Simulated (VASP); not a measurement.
# CsH: vacancies and antisites compared, part 6 of 11

Which native defect is cheapest in CsH, and how does that change with the growth condition? The start is a cell from a database of measured crystal structures.

VASP 6.6.1, plane waves and PAW; the level of theory is named at each step.

So far. Step 8 (The defect cell, 53 atoms, spin collinear, charge 0): The 6 first neighbours (H) lie 3.11 Å from the site in the perfect crystal and 3.40 Å on average after the relaxation (+9.1 %).

The database entry behind the starting cell differs from later determinations by our own check (0.1 to 0.3 % short, probably kX units), so it need not match the best structure at ambient conditions.

## 9. Relaxing the defect, 53 atoms, charge -1

This step: PBEsol; plane waves and PAW (Cs_sv, H) (VASP 6.6.1).

This cell carries charge -1, set by NELECT and balanced by a uniform background.

INCAR reads:

```
SYSTEM = Cs26H27
PREC = Normal
ENCUT = 300
EDIFF = 1E-05
NELM = 120
ISMEAR = 0
SIGMA = 0.05
LREAL = Auto
ALGO = Fast
GGA = PS
NELECT = 262
LORBIT = 11
LWAVE = True
LCHARG = .FALSE.
NCORE = 8
IBRION = 2
NSW = 50
ISIF = 2
EDIFFG = -0.03
POTIM = 0.4
MAXMIX = 40
ISYM = 0
```

POSCAR reads:

```
Cs26H27
1.0
    0.0000000000      9.3435287496      9.3435287496
    9.3435287496      0.0000000000      9.3435287496
    9.3435287496      9.3435287496      0.0000000000
Cs H
26 27
Direct
    0.0000000000      0.0000000000      0.3333333300
    0.0000000000      0.0000000000      0.6666666700
    0.0000000000      0.3333333300      0.0000000000
    0.0000000000      0.3333333300      0.3333333300
    0.0000000000      0.3333333300      0.6666666700
    0.0000000000      0.6666666700      0.0000000000
    0.0000000000      0.6666666700      0.3333333300
    0.0000000000      0.6666666700      0.6666666700
    0.3333333300      0.0000000000      0.0000000000
    0.3333333300      0.0000000000      0.3333333300
    0.3333333300      0.0000000000      0.6666666700
    0.3333333300      0.3333333300      0.0000000000
    0.3333333300      0.3333333300      0.3333333300
    0.3333333300      0.3333333300      0.6666666700
    0.3333333300      0.6666666700      0.0000000000
    0.3333333300      0.6666666700      0.3333333300
    0.3333333300      0.6666666700      0.6666666700
    0.6666666700      0.0000000000      0.0000000000
    0.6666666700      0.0000000000      0.3333333300
    0.6666666700      0.0000000000      0.6666666700
    0.6666666700      0.3333333300      0.0000000000
    0.6666666700      0.3333333300      0.3333333300
    0.6666666700      0.3333333300      0.6666666700
    0.6666666700      0.6666666700      0.0000000000
    0.6666666700      0.6666666700      0.3333333300
    0.6666666700      0.6666666700      0.6666666700
    0.1666666700      0.1666666700      0.1666666700
    0.1666666700      0.1666666700      0.5000000000
    0.1653112900      0.1659663600      0.8368712900
    0.1666666700      0.5000000000      0.1666666700
    0.1666666700      0.5000000000      0.5000000000
    0.1666666700      0.5000000000      0.8333333300
    0.1646540000      0.8307695200      0.1687852900
    0.1666666700      0.8333333300      0.5000000000
    0.1698992600      0.8340141800      0.8322492400
    0.5000000000      0.1666666700      0.1666666700
    0.5000000000      0.1666666700      0.5000000000
    0.5000000000      0.1666666700      0.8333333300
    0.5000000000      0.5000000000      0.1666666700
    0.5000000000      0.5000000000      0.5000000000
    0.5000000000      0.5000000000      0.8333333300
    0.5000000000      0.8333333300      0.1666666700
    0.5000000000      0.8333333300      0.5000000000
    0.5000000000      0.8333333300      0.8333333300
    0.8341467100      0.1652864800      0.1667455100
    0.8333333300      0.1666666700      0.5000000000
    0.8297641100      0.1667268500      0.8332940700
    0.8333333300      0.5000000000      0.1666666700
    0.8333333300      0.5000000000      0.5000000000
    0.8333333300      0.5000000000      0.8333333300
    0.8293522000      0.8339236300      0.1687520500
    0.8333333300      0.8333333300      0.5000000000
    0.8333333300      0.8333333300      0.8333333300
```

KPOINTS reads:

```
Automatic mesh
0
Gamma
1 1 1
0 0 0
```

PAW data sets: Cs_sv and H (PBE family, release 64).

Launch:

```bash
> mpirun -np 8 vasp_gam
```

Output:

```text
[... set-up lines as in an earlier step ...]
 entering main loop
       N       E                     dE             d eps       ncg     rms          rms(c)
DAV:   1     0.217107108062E+04    0.21711E+04   -0.85206E+04   332   0.930E+02
DAV:   2     0.166689324715E+03   -0.20044E+04   -0.19528E+04   464   0.221E+02
DAV:   3    -0.131306695982E+03   -0.29800E+03   -0.29731E+03   352   0.940E+01
DAV:   4    -0.139767564123E+03   -0.84609E+01   -0.84491E+01   360   0.189E+01
DAV:   5    -0.139871633872E+03   -0.10407E+00   -0.10403E+00   360   0.215E+00BRMIX: very serious problems
 the old and the new charge density differ
 old charge density:   261.00000 new  262.00000
    0.178E+01
RMM:   6    -0.123044182585E+03    0.16827E+02   -0.21355E+01   317   0.459E+00    0.808E+00
RMM:   7    -0.120156780034E+03    0.28874E+01   -0.35143E+01   370   0.553E+00    0.414E+00
RMM:   8    -0.121158147598E+03   -0.10014E+01   -0.64631E+00   336   0.290E+00    0.389E+00
RMM:   9    -0.120263703308E+03    0.89444E+00   -0.21270E+00   342   0.155E+00    0.955E-01
RMM:  10    -0.120276719524E+03   -0.13016E-01   -0.22663E-01   350   0.568E-01    0.466E-01
RMM:  11    -0.120282034164E+03   -0.53146E-02   -0.91730E-02   335   0.316E-01    0.135E-01
RMM:  12    -0.120282736284E+03   -0.70212E-03   -0.64699E-03   336   0.116E-01    0.985E-02
RMM:  13    -0.120283217713E+03   -0.48143E-03   -0.14704E-03   327   0.520E-02    0.106E-01
RMM:  14    -0.120282748402E+03    0.46931E-03   -0.10414E-03   317   0.426E-02    0.304E-02
RMM:  15    -0.120282749972E+03   -0.15698E-05   -0.36000E-04   304   0.233E-02    0.858E-03
RMM:  16    -0.120282748697E+03    0.12741E-05   -0.39547E-05   236   0.850E-03
   1 F= -.12028275E+03 E0= -.12028275E+03  d E =-.120283E+03
 curvature:   0.00 expect dE= 0.000E+00 dE for cont linesearch  0.000E+00
 trial: gam= 0.00000 g(F)=  0.558E-01 g(S)=  0.000E+00 ort = 0.000E+00 (trialstep = 0.100E+01)
 search vector abs. value=  0.558E-01
 bond charge predicted
       N       E                     dE             d eps       ncg     rms          rms(c)
DAV:   1    -0.120331103501E+03   -0.48354E-01   -0.25363E+00   328   0.285E+00    0.185E-01
RMM:   2    -0.120338416301E+03   -0.73128E-02   -0.72680E-02   320   0.461E-01    0.344E-01
RMM:   3    -0.120338129438E+03    0.28686E-03   -0.80724E-03   320   0.171E-01    0.260E-01
RMM:   4    -0.120336519005E+03    0.16104E-02   -0.35126E-03   318   0.841E-02    0.102E-01
RMM:   5    -0.120336393969E+03    0.12504E-03   -0.19540E-03   328   0.585E-02    0.210E-02
RMM:   6    -0.120336415251E+03   -0.21281E-04   -0.16031E-04   262   0.231E-02    0.276E-02
RMM:   7    -0.120336406363E+03    0.88882E-05   -0.16159E-04   290   0.173E-02    0.126E-02
RMM:   8    -0.120336405227E+03    0.11351E-05   -0.20048E-05   199   0.636E-03
   2 F= -.12033641E+03 E0= -.12033641E+03  d E =-.536565E-01
[... from here on, the cycles between the ionic steps are left out ...]
   3 F= -.12046809E+03 E0= -.12046809E+03  d E =-.185339E+00
   4 F= -.12060651E+03 E0= -.12060651E+03  d E =-.323762E+00
   5 F= -.12061440E+03 E0= -.12061440E+03  d E =-.331651E+00
   6 F= -.12062786E+03 E0= -.12062786E+03  d E =-.134578E-01
   7 F= -.12065380E+03 E0= -.12065380E+03  d E =-.394008E-01
   8 F= -.12063257E+03 E0= -.12063257E+03  d E =-.181662E-01
   9 F= -.12065801E+03 E0= -.12065801E+03  d E =-.436154E-01
 curvature:  -1.54 expect dE=-0.127E-02 dE for cont linesearch -0.423E-05
 trial: gam= 0.17726 g(F)=  0.826E-03 g(S)=  0.000E+00 ort = 0.118E-03 (trialstep = 0.613E+01)
 search vector abs. value=  0.103E-02
 bond charge predicted
       N       E                     dE             d eps       ncg     rms          rms(c)
DAV:   1    -0.120661028471E+03   -0.30076E-02   -0.10454E+00   328   0.198E+00    0.139E-01
RMM:   2    -0.120663923372E+03   -0.28949E-02   -0.29951E-02   324   0.332E-01    0.257E-01
RMM:   3    -0.120662541267E+03    0.13821E-02   -0.31133E-03   321   0.112E-01    0.121E-01
RMM:   4    -0.120662312384E+03    0.22888E-03   -0.27706E-03   316   0.834E-02    0.640E-02
RMM:   5    -0.120662266825E+03    0.45560E-04   -0.28478E-04   312   0.352E-02    0.238E-02
RMM:   6    -0.120662250522E+03    0.16303E-04   -0.27278E-04   314   0.273E-02    0.252E-02
RMM:   7    -0.120662254438E+03   -0.39160E-05   -0.48490E-05   274   0.125E-02
  10 F= -.12066225E+03 E0= -.12066225E+03  d E =-.423954E-02
 trial-energy change:   -0.004240  1 .order   -0.004070   -0.005186   -0.002954
 step:  10.6505(harm= 14.2371)  dis= 0.02448  next Energy=  -120.663414 (dE=-0.540E-02)
 reached required accuracy - stopping structural energy minimisation
 writing wavefunctions
```

Elapsed: 30 s, on 8 MPI ranks of AMD EPYC 9R45, shared host; peak memory 1.1 GiB.

Parts of OUTCAR (step 9):

```text
NELECT = 262

 ion  position               nearest neighbor table
   1  0.000  0.000  0.333-
   2  0.000  0.000  0.667-
   3  0.000  0.333  0.000-
   4  0.000  0.333  0.333-
   5  0.000  0.333  0.667-
   6  0.000  0.667  0.000-
   7  0.000  0.667  0.333-
   8  0.000  0.667  0.667-
   9  0.333  0.000  0.000-
  10  0.333  0.000  0.333-
  11  0.333  0.000  0.667-
  12  0.333  0.333  0.000-
  13  0.333  0.333  0.333-
  14  0.333  0.333  0.667-
  15  0.333  0.667  0.000-
  16  0.333  0.667  0.333-
  17  0.333  0.667  0.667-
  18  0.667  0.000  0.000-
  19  0.667  0.000  0.333-
  20  0.667  0.000  0.667-
  21  0.667  0.333  0.000-
  22  0.667  0.333  0.333-
  23  0.667  0.333  0.667-
  24  0.667  0.667  0.000-
  25  0.667  0.667  0.333-
[...]
52  0.833  0.833  0.500-
  53  0.833  0.833  0.833-

 E-fermi :   0.1476

 k-point     1 :       0.0000    0.0000    0.0000
  band No.  band energies     occupation
    ...
    127      -0.3288      2.00000
    128      -0.3286      2.00000
    129      -0.1937      2.00000
    130      -0.1932      2.00000
    131      -0.0955      2.00000
    132       2.8141      0.00000
    133       2.9963      0.00000
    134       3.0445      0.00000
    135       3.0449      0.00000
    136       3.0449      0.00000
    ...

  Total       -0.0213875      0.0005159     -0.0099466      0.0010621      0.0018799      0.0037498
  in kB       -0.0210043      0.0005067     -0.0097684      0.0010431      0.0018462      0.0036826
  external PRESSURE =      -0.0100887 kB  Pullay stress =       0.0000000 kB

 POSITION                                       TOTAL-FORCE (eV/Angst)
 -----------------------------------------------------------------------------------
     12.37827     12.38028     18.68420         0.007648      0.005589      0.000982
     15.65088      6.30857      9.34370        -0.006954     -0.009801     -0.000240
      3.04017      9.34497     12.37989         0.005097     -0.002090      0.006906
      6.23541     12.45151     12.45112        -0.005904      0.007388      0.006538
      9.34413     15.65421     12.37247        -0.000045     -0.008861      0.010519
     15.65564      9.34357      6.31299        -0.007859     -0.000356     -0.011359
      9.34431     12.37819     15.64375        -0.000094      0.008781     -0.001716
     12.45055      6.23615      6.23533         0.008080     -0.007004     -0.007524
      9.34460      3.03650     12.37050        -0.000524      0.005395      0.011198
     12.45273      6.23656     12.45089         0.006974     -0.006531      0.006104
      6.31074      9.34493      3.03977        -0.011174      0.000032      0.003202
     12.45073     12.45035      6.23506         0.007809      0.007945     -0.006909
      6.23727      6.23454      6.23623        -0.006460     -0.006780     -0.007415
      9.34612      9.34383      6.27162         0.000227     -0.000818     -0.004392
      6.30581      3.03861      9.34293        -0.006036      0.005008      0.000614
      9.34318      6.27796      9.33828         0.000146     -0.007039     -0.000184
     12.41088      9.34344      9.34430         0.006892      0.000069     -0.001490
      9.34369      6.30328     15.64573         0.000667     -0.004626     -0.006464
      3.03856      9.34303      6.30500         0.003891      0.000133     -0.005517
      6.23675     12.45314      6.23698        -0.005638      0.006847     -0.007375
      3.03403      6.30798      9.34163         0.007753     -0.006925     -0.000420
      6.27538      9.34446      9.34365        -0.005008     -0.001396     -0.000854
      9.34294     12.40334      9.34148        -0.000028      0.011250     -0.001272
      6.23553      6.23635     12.45182        -0.006343     -0.006546      0.005982
[...]
-----------------------------------------------------------------------------------
    total drift:                               -0.000335     -0.003091      0.007074

  FREE ENERGIE OF THE ION-ELECTRON SYSTEM (eV)
  ---------------------------------------------------
  free  energy   TOTEN  =      -120.6622544378 eV

  energy  without entropy=     -120.6622544378  energy(sigma->0) =     -120.66225444

[... 6 parts as in an earlier step ...]

[... 3 further parts left out ...]
```

The steps of the relaxation:

| step | energy less that of the first step (eV) | largest force (eV/Å) |
| --- | --- | --- |
| 1 | 0.0000 | 0.3444 |
| 2 | -0.0537 | 0.3222 |
| 3 | -0.1853 | 0.2565 |
| 4 | -0.3238 | 0.1142 |
| 5 | -0.3317 | 0.1058 |
| 6 | -0.3451 | 0.0855 |
| 7 | -0.3711 | 0.0511 |
| 8 | -0.3498 | 0.1452 |
| 9 | -0.3753 | 0.0429 |
| 10 | -0.3795 | 0.0248 |

The atoms that moved most (Å):

| atom | dx | dy | dz | length |
| --- | --- | --- | --- | --- |
| H29 | -0.022 | -0.018 | 0.237 | 0.238 |
| H45 | 0.233 | -0.008 | 0.003 | 0.233 |
| H33 | 0.003 | 0.222 | 0.035 | 0.225 |
| H35 | -0.218 | -0.019 | -0.033 | 0.221 |
| H51 | -0.023 | 0.014 | -0.197 | 0.199 |
| H47 | -0.001 | -0.194 | 0.028 | 0.196 |
| Cs5 | 0.001 | 0.082 | -0.086 | 0.118 |
| Cs6 | 0.083 | 0.000 | 0.084 | 0.118 |

Numbers from this step:

```yaml
electronic_cycles: 97
electrons: 262
free_energy_toten: -120.6623 eV
fermi_energy: 0.1476 eV
```

The run ended after 10 ionic steps, 0.380 eV below its first step, once the forces on the free atoms met EDIFFG = -0.03.

The 6 first neighbours (H) lie 3.11 Å from the site in the perfect crystal and 3.34 Å on average after the relaxation (+7.2 %).

## 10. This defect's formation energies, 53 atoms, defect vacancy, element Cs

This step: point defect, PBEsol; plane waves and PAW (VASP 6.6.1).

Derived from the runs above.

This step gave:

```yaml
formation_energy_of_the_neutral_defect: 2.872 eV
gap_of_the_perfect_supercell_on_its_mesh: 3.337 eV
dielectric_constant_in_the_correction: 9.510
host_formation_enthalpy: -0.2200 eV/atom
```

E_f is E(defect cell) less E(perfect cell), corrected for the atoms exchanged with their references. For charge q, q times the Fermi level (the perfect cell's valence-band top plus E_F) and an image-charge term are added.

References, in eV an atom: Cs -0.927 (crystal Im-3m) and H -3.238 (H2 molecule). They were run at the supercell's cutoff and functional, without U, and count both elements from their own phases.

By charge state:

| charge | formation energy, Fermi level at the valence-band top (eV) | of which image charge (eV) | shift of the far core potentials (eV) | moment (μB) | largest move from the displaced start (Å) |
| --- | --- | --- | --- | --- | --- |
| -1 | 3.036 | 0.130 | -0.205 | no spin | 0.24 |
| 0 | 2.872 | 0.000 | -0.295 | -0.99 | 0.32 |

The image-charge term is the point-charge Madelung energy over a dielectric constant of 9.51 (electrons and ions), scaled by 1 − (1 − 1/ε)/3. The potential shift aligns the single-particle levels and is not added to the energies; levels within 0.4 eV of an edge, or in cells whose shift exceeds 0.2 eV, are left out, since at this cell size they may be band states; some may be the defect's own. The shift reaches 0.30 eV here; since it is left out, levels between charges can be wrong by as much, and with them the order of the charges.

Levels between neighbouring charges run, above the valence-band top: (0/-1) at 0.16 eV. The gap of the perfect cell on its mesh is 3.34 eV; a level outside it means that one of its two charges is never the lower one for a Fermi level in the gap.

## Going back: a supercell's Γ point misses the host's band edges

This part doesn't show the input or log of the run discussed here.

The perfect supercell and the defects are run at the Γ point alone. That samples only those points of the crystal's zone that fold onto Γ. Both band edges of this host lie at L, which doesn't in a 3×3×3 supercell, so the gap comes out far too wide. VASP doesn't warn of that.

Below, "first run" is the single point of CsH at PBEsol, whose input and log are not printed here. The reruns of the perfect supercell take even meshes, which hold L.

The rerun's KPOINTS:

```
Automatic mesh
0
Gamma
4 4 4
0 0 0
```

Started by `mpirun -np 8 vasp_std`, the last run ends with:

```text
RMM:  14    -0.123752174915E+03    0.60254E-03   -0.15411E-03  3069   0.502E-02    0.317E-02
RMM:  15    -0.123752193574E+03   -0.18659E-04   -0.17844E-04  2975   0.220E-02    0.193E-02
RMM:  16    -0.123752190327E+03    0.32466E-05   -0.40198E-05  2260   0.847E-03
   1 F= -.12375219E+03 E0= -.12375219E+03  d E =-.140589E-16
```

The runs side by side:

| run | k mesh | gap (eV) | level of the valence top (eV) | wall time |
| --- | --- | --- | --- | --- |
| first run | 1×1×1 | 3.34 | -0.17 | 6.6 s on 8 ranks |
| the same again | 1×1×1 | 3.34 | -0.17 | 25 s on 8 ranks |
| test | 2×2×2 | 2.02 | 0.42 | 84 s on 8 ranks |
| rerun | 4×4×4 | 2.02 | 0.42 | 1.8 min on 8 ranks |

The last two rows agree within 0.01 eV, so the tabulated values have converged to about that. The first run was on 8 MPI ranks of AMD EPYC 9R45 (Zen 5), shared host. The later ones used another build of VASP 6.6.1, on AMD EPYC (Zen 3 and Zen 4) in virtual machines on shared hosts, so their times compare only roughly.

The gap goes from 3.34 to 2.02 eV (-39.6 %) and the level of the valence top goes from -0.17 to 0.42 eV. Each defect was also relaxed again on the 4×4×4 mesh, going on with IBRION = 1 where a run used up its 150 steps. The table gives the change in E(defect) - E(perfect) + q × (valence top), which is that of the formation energy at the valence top if the chemical potentials and charge corrections are kept:

| defect | charge | change (eV) | furthest that an atom moved (Å) | wall time |
| --- | --- | --- | --- | --- |
| Cs vacancy | 0 | -0.34 | 0.01 | 16 min on 16 ranks |
| Cs vacancy | -1 | -0.64 | 0.00 | 17 min on 8 ranks |
| H vacancy | 0 | +0.10 | 0.02 | 26 min on 8 ranks |
| H vacancy | +1 | +0.51 | 0.00 | 11 min on 8 ranks |
| Cs on a H site | 0 | -0.02 | 0.18 | 74 min on 8 ranks |
| Cs on a H site | +2 | +0.99 | 0.00 | 7.9 min on 8 ranks |
| H on a Cs site | 0 | -3.69 | 2.61 | 6.5 h on 8 ranks, 2 runs |
| H on a Cs site | -1 | -0.61 | 0.00 | 25 min on 8 ranks |

For H on a Cs site with charge 0 the rerun fell into another structure, with an H₂ molecule (0.76 Å), so that row is mostly a change of structure and not the mesh's direct effect. The band edges, formation energies and charge levels above, and so which defect is lowest at which Fermi level, all rest on the Γ point and don't hold as they stand.

[end of part 6 of 11]

[Lines on the potential files, build, host, timing and source positions are cut from VASP's logs without a mark.]

[Logs are printed without paths, hosts, clocks, repeated set-up lines and the standing remarks that a program may print on its own settings, such as how far it seeks lower states.]

[Hosts, paths, dates, database ids (printed as entryN), source tags and the programs' standing remarks are cut or masked in the printed files.]

[In band tables of VASP the shares of atoms and orbitals are scaled to a sum of 1 inside the atoms' spheres.]

[Runs that stopped without an error message from VASP are left out.]
